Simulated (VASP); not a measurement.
Runs of VASP 6.6.1 on PbSe (Clausthalite). The structure is that of space group P4/nmm (No. 129), or close to it. The cells are those of the table. 

```csv
cell,gap on the mesh (eV),largest force (eV/Å)
"a = 4.328, b = 4.328, c = 19.061 Å, 4 atoms",1.86,0.80
"a = 4.328, b = 4.328, c = 13.061 Å, 4 atoms",1.86,0.80
"a = 4.328, b = 4.328, c = 9.061 Å, 4 atoms",2.13,(a)
"a = 4.328, b = 4.328, c = 11.061 Å, 4 atoms",1.90,0.80
"a = 4.328, b = 4.328, c = 16.061 Å, 4 atoms",1.86,0.80
```

Alike in all rows: task single point; level LDA; potentials or basis VASP PAW LDA potentials, release 64 (Pb_d, Se); no spin polarisation; k mesh 3 × 3 × 1; cutoff (eV) 400; smearing fermi-dirac 0.1 eV.

**Question.** Fill in the values left out.

**Answer.** (a) 0.72.

Caveats: all runs use coarse meshes; spin-orbit coupling is left out, which moves the levels of the heavy elements.

A k mesh can miss the band edges, and the runs leave out spin-orbit coupling on Pb, Se.

Time and hardware: 5 timed runs behind this (LDA single point; inputs of 4 atoms) took 8.1 to 20 s of wall time each (median 13 s), on one MPI rank of AMD EPYC 9R14 (Zen 4). Launch command: `mpirun -np 1 vasp_std > vasp.out`. The hosts were shared with other jobs, which can slow a run.

Checking the settings:

The output of one of the VASP runs behind these results (PbSe, LDA, 3×3×1 mesh) holds a warning:

```
The minimum charge density times volume of the cell along the axis
of the dipole correction is larger 1E-1, which could mean that your
workfunction is not accurate as there is no field free region in
your cell. Please consider either increasing the size of your cell
along the dipole correction (vacuum dimension) or perhaps
increasing the precision of your calculation.
```

The vacuum is too thin. The density hasn't died away where the dipole correction puts its step in the potential, so the correction isn't reliable.

The run was repeated with 8 Å more vacuum around the slab, and nothing else changed.

The warning no longer appears.

|  | first run | second run |
| --- | --- | --- |
| gap on the k mesh (eV) | 2.13 | 1.86 |
| energy per atom, σ → 0 (eV) | -4.5764 | -4.5492 |
| largest force on an atom (eV/Å) | 0.723 | 0.801 |

With the change the energy per atom rises by 0.0272 eV and the gap falls by 0.27 eV. As far as this setting goes, the second run's values are the better ones. The other settings are as before, and weren't tested. The second run is a new one, and none of those above.

Both runs used VASP 6.6.1, the later one in a build with local bug fixes that don't change this comparison. The second took 21 s on one core of an Intel Xeon Platinum 8259CL, on a shared host.
